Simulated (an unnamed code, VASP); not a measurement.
# ZrTeSe in two plane-wave programs, part 3 of 3

Aim: how closely do two programs agree when they are given the same cell, functional and k mesh? The cell is taken from a series of runs on this material, whose earlier steps may have relaxed, scaled, displaced or heated it; both programs get it as it stands.

VASP 6.6.1 and the unnamed code.

So far: The structure; the unnamed code: zone-centre phonons, PBE, pair 1; VASP: zone-centre phonons, PBE, pair 1; Comparison.

**5. VASP: zone-centre phonons, PBE, pair 2**

Level of this step: PBE; plane waves and PAW (Zr_sv, Se, Te) (VASP).

Second derivatives magnify differences that forces hide, and they need a tight electronic threshold.

INCAR

```
SYSTEM = ZrTeSe
PREC = Accurate
ENCUT = 500
EDIFF = 1E-08
NELM = 120
ISMEAR = 1
SIGMA = 0.2
LREAL = .FALSE.
ALGO = Normal
GGA = PE
NBANDS = 18
LASPH = .TRUE.
LORBIT = 11
LWAVE = .FALSE.
LCHARG = .FALSE.
ISIF = 2
LDIPOL = .TRUE.
IDIPOL = 3
DIPOL = 0.5 0.5 0.332
LVHAR = .TRUE.
IBRION = 8
GGA_COMPAT = .FALSE.
NELMDL = -8
KPAR = 2
```

POSCAR

```
ZrTeSe
1.0
    4.0445419625      0.0000000000      0.0000000000
   -2.0222709813      3.3679577751      0.0000000000
    0.0000000000      0.0000000000     30.0000000000
Zr Se Te
1 1 1
Direct
    0.9989789698      0.9979579395      0.3368442731
    0.3371240766      0.6742481532      0.3847655611
    0.6638969537      0.3277939073      0.2750568325
```

KPOINTS

```
Automatic mesh
0
Gamma
12 12 1
0 0 0
```

PAW data sets: Zr_sv, Se and Te (PBE family, release 64).

Started as:

```sh
$ mpirun -np 2 vasp_std
```

Numbers of over 12 decimals in the logs are rounded to 6 here.

The program printed:

```text
[... set-up lines as in an earlier step ...]
 entering main loop
       N       E                     dE             d eps       ncg     rms          rms(c)
DAV:   1     0.175118930794E+03    0.17512E+03   -0.91885E+03  1940   0.914E+02
DAV:   2     0.133510835014E+01   -0.17378E+03   -0.17052E+03  2166   0.204E+02
DAV:   3    -0.189224226651E+02   -0.20258E+02   -0.20209E+02  2726   0.676E+01
DAV:   4    -0.199848295203E+02   -0.10624E+01   -0.10603E+01  2406   0.126E+01
[...]
DAV:  28    -0.184972126357E+02   -0.19987E-06   -0.43802E-10  1514   0.101E-04    0.168E-05
DAV:  29    -0.184972126655E+02   -0.29801E-07    0.99834E-10  1430   0.376E-05    0.203E-05
DAV:  30    -0.184972126720E+02   -0.65447E-08    0.11162E-09  1124   0.148E-05
   1 F= -.18497213E+02 E0= -.18498032E+02  d E =0.245855E-02
 Linear response reoptimize wavefunctions to high precision
DAV:   1    -0.184972126795E+02   -0.74858E-08    0.10886E-09  1408   0.163E-05
DAV:   2    -0.184972126795E+02   -0.90949E-11    0.11125E-09  1084   0.394E-06
[...]
RMM:  15    -0.438119564200E-01   -0.11398E-07   -0.15309E-07  4106   0.613E-05    0.459E-06
RMM:  16    -0.438119757923E-01   -0.19372E-07    0.72512E-08  3929   0.397E-05    0.223E-06
RMM:  17    -0.438119694168E-01    0.63755E-08   -0.38131E-08  4001   0.259E-05    0.170E-06
 first order change of Fermi-energy   0.72334E-01
 force on displaced ion       3 direction 2 :   0.000  -2.409  -0.305
 Linear response progress:
  Degree of freedom:   9/  9
       N       E                     dE             d eps       ncg     rms          rms(c)
RMM:   1    -0.863828354060E-01   -0.86383E-01   -0.39814E-02  4087   0.113E+00
RMM:   2    -0.726535171325E-01    0.13729E-01   -0.74832E-03  3250   0.400E-01    0.242E-01
RMM:   3    -0.704529928398E-01    0.22005E-02   -0.70951E-03  2874   0.260E-01    0.102E-01
RMM:   4    -0.700321460147E-01    0.42085E-03   -0.52879E-04  2785   0.114E-01    0.731E-02
[...]
RMM:  25    -0.704335298243E-01   -0.45142E-07   -0.38862E-10  3534   0.625E-06    0.461E-07
RMM:  26    -0.704335541359E-01   -0.24312E-07    0.10548E-09  3306   0.518E-06    0.365E-07
RMM:  27    -0.704335586873E-01   -0.45514E-08   -0.42798E-09  2806   0.453E-06    0.158E-07
 first order change of Fermi-energy  -0.56921E+00
 force on displaced ion       3 direction 3 :   0.000  -0.336  -1.788
 Linear response finished
```

Parts of OUTCAR (step 5):

```text
  Total       -1.5319338     -0.3091119      0.0335705      0.0000000      0.0018586     -0.0000000
  in kB       -6.0061108     -1.2119064      0.1316169      0.0000000      0.0072870     -0.0000000
  external PRESSURE =      -2.3621334 kB  Pullay stress =       0.0000000 kB

 POSITION                                       TOTAL-FORCE (eV/Angst)
 -----------------------------------------------------------------------------------
      2.02227      3.36108     10.10533         0.000000     -0.000647     -0.000918
     -0.00000      2.27084     11.54297        -0.000000      0.000792      0.013872
      2.02227      1.10400      8.25170         0.000000     -0.000146     -0.012954
 -----------------------------------------------------------------------------------
    total drift:                               -0.000000      0.000092     -0.000178

[... 2 further parts left out ...]
```

**6. The unnamed code: zone-centre phonons, PBE, pair 2**

The same cell, functional, mesh and smearing now go to the unnamed code, which takes its cutoff from its data sets.

The cell is taken from a series of runs on this material, whose earlier steps may have relaxed, scaled, displaced or heated it; both programs get it as it stands.

input.yaml

```yaml
crystal:
  lattice:
    - [4.0445419625, 0.0, 0.0]
    - [-2.0222709813, 3.3679577751, 0.0]
    - [0.0, 0.0, 30.0]
  atoms:
    - { symbol: Zr, position: [-0.0010210302, -0.0020420605, 0.3368442731] }
    - { symbol: Se, position: [0.3371240766, 0.6742481532, 0.3847655611] }
    - { symbol: Te, position: [0.6638969537, 0.3277939073, 0.2750568325] }
  periodic: [true, true, false]
kpoints:
  mp_grid: { grid: [12, 12, 1] }
hamiltonian:
  xc: pbe
  pseudopotentials: { kind: paw, paw: { folder: soft_1 } }
scf:
  occupations: { method: methfessel_paxton, width: 0.2 }
output:
  eigenvalues: true
phonons:
  method: dfpt
```

Started as:

```sh
$ dft run input.yaml --threads 4 --pin off --max-ram 16384MiB --backend cpu --events-out ev --progress --plain --runs-dir out
```

The program printed:

```text
zone centre: on kpoints.mp_grid the ground state, and the responses unless they are solved on pairs of k-points, stand on 43 of the mesh's 144 k-points, reduced under 2 symmetry operations, with k and −k counted as one. Each operation leaves every solved displacement unchanged or reverses it
[...]
Crystal: 3 atoms, lattice volume = 408.655 Å³
[...]
k-point 2: bands = [... 18 lower, -7.9154, -6.5200, -5.9625, -5.7887, -4.2998, -3.6948, -3.3237, -1.9878, ... 1 higher]
  k-point 42: bands = [... 18 lower, -8.0364, -7.6010, -7.2083, -6.6511, -3.9181, -3.3927, -3.1839, -1.8888, ... 1 higher]
[...]
ASR residual: 8.117e-5 → 0.000e0 eV/Å²; symmetrization residual: 6.306e-5 eV/Å²
  ASR residual per site (eV/Å²): 5.10e-5 2.85e-5 8.12e-5
  Γ frequencies (cm⁻¹): 0.00 0.00 0.00 86.96 88.62 135.92 136.47 150.84 226.13
[...]
[key lines of the parts left out:]
SCF converged after 13 iterations
Free energy (F): -16636.337486 eV
Fermi energy:    -4.902334 eV
```

Run time: 2.5 min. Hardware: 4 threads of Arm Neoverse V2, shared host; peak memory 2 GiB.

**7. Comparison**

What differs besides the data sets and the points named for the pairs above, as far as they apply: the data sets hold 44 valence electrons in the unnamed code (on its PAW soft_1 files) and 24 in VASP. Total energies have different zeros and are not compared.

Both answers:

| quantity | unnamed code | VASP | difference |
| --- | --- | --- | --- |
| frequency 1 of the sorted lists (cm⁻¹) | 0.0 | -139.3 | +139.3 |

That frequency is where the two lists differ most. Here are all the zone-centre modes by rising frequency (cm⁻¹; imaginary ones negative). Three are rigid translations and should lie at zero:

| program | modes |
| --- | --- |
| unnamed code | 0.0, 0.0, 0.0, 87.0, 88.6, 135.9, 136.5, 150.8, 226.1 |
| VASP | -139.3, -1.1, -0.5, 88.1, 89.8, 137.1, 137.6, 150.1, 326.6 |

Not compared: the zone-centre modes one by one (VASP has an acoustic mode far from zero). Where the cell holds vacuum, a pressure given here is an average over it and none of the material.

**8. Outcome**

* difference in frequency 1 of the sorted lists (zone-centre phonons, PBE, pair 1): 139 cm⁻¹
* difference in frequency 1 of the sorted lists (zone-centre phonons, PBE, pair 2): 139 cm⁻¹

**Reading.** The difference in frequency 1 of the sorted lists is 139 cm⁻¹ (zone-centre phonons, PBE, pair 1). The data sets hold unlike numbers of valence electrons (44 in the unnamed code and 24 in VASP), so part of the differences may come from the potentials. What causes the difference of the zone-centre phonons, PBE, pair 1 pair stays open here. What causes the difference of the zone-centre phonons, PBE, pair 2 pair stays open here. How closely two codes agree says nothing of how well the functional describes the real material.

**Going back: the dipole correction in a response run**

Step 3, named below, is in an earlier part.

The input of VASP's phonon run in step 5 combines linear response (IBRION = 8) with the dipole correction (LDIPOL). VASP doesn't warn of that, but in this version the combination can spoil the modes that move atoms along the normal. The modes show it: a free slab can be moved in any direction at no cost, so three of them must be zero, yet only two lie within 10 cm⁻¹ of zero.

The rerun leaves the dipole correction out. Changes to INCAR:

```diff
-LDIPOL = .TRUE.
-IDIPOL = 3
-DIPOL = 0.5 0.5 0.332
-LVHAR = .TRUE.
-KPAR = 2
+KPAR = 16
```

KPAR shares the k points among the ranks. The runs of the test:

| run | LDIPOL |
| --- | --- |
| first run | on |
| rerun | off |
| finite displacements | on |

The modes in cm⁻¹, with imaginary ones negative and each column sorted, so that a row need not be the same vibration throughout:

| no. | first run | rerun | finite displacements | unnamed code, unchanged |
| --- | --- | --- | --- | --- |
| 1 | -139.3 | -0.1 | 0.0 | 0.0 |
| 2 | -1.1 | 0.0 | 0.0 | 0.0 |
| 3 | -0.5 | 0.0 | 0.0 | 0.0 |
| 4 | 88.1 | 87.1 | 87.1 | 87.0 |
| 5 | 89.8 | 88.8 | 88.8 | 88.6 |
| 6 | 137.1 | 136.5 | 136.5 | 135.9 |
| 7 | 137.6 | 137.1 | 137.0 | 136.5 |
| 8 | 150.1 | 151.0 | 151.0 | 150.8 |
| 9 | 326.6 | 226.1 | 226.4 | 226.1 |

Finite displacements (IBRION = 6) are an independent check, and do work with the dipole correction. Row by row, the rerun and that check differ by at most 0.3 cm⁻¹. The first run was on 2 MPI ranks of Intel Xeon Platinum 8259CL at 2.50GHz (Skylake/Cascade Lake), shared host. The new runs used another build of VASP 6.6.1, on 16 MPI ranks of AMD EPYC (Zen 3) in a virtual machine, shared host.

Other runs of this study shared this setting, and were rerun too (modes are numbered from the lowest):

| run | quantity | first | rerun |
| --- | --- | --- | --- |
| PBE phonon run, first cell vector 3.967 Å (step 3) | mode 1 (cm⁻¹) | -139.2 | 0.0 |
|  | mode 9 (cm⁻¹) | 326.5 | 225.7 |

Row by row, the first run and the rerun differ most at no. 1 (-139.3 against -0.1 cm⁻¹) and no. 9 (326.6 against 226.1 cm⁻¹). Row by row, the rerun and the unnamed code differ by at most 0.7 cm⁻¹. The new values replace the first ones. The other numbers above are still those of the first settings.

[Lines on the potential files, build, host, timing and source positions are cut from VASP's logs without a mark.]

[Logs are printed without paths, hosts, clocks, repeated set-up lines and the standing remarks that a program may print on its own settings, such as how far it seeks lower states.]

[Hosts, paths, dates, database ids (printed as entryN), source tags and the programs' standing remarks are cut or masked in the printed files.]

[VASP runs that did not converge can be left out without a line of their own.]
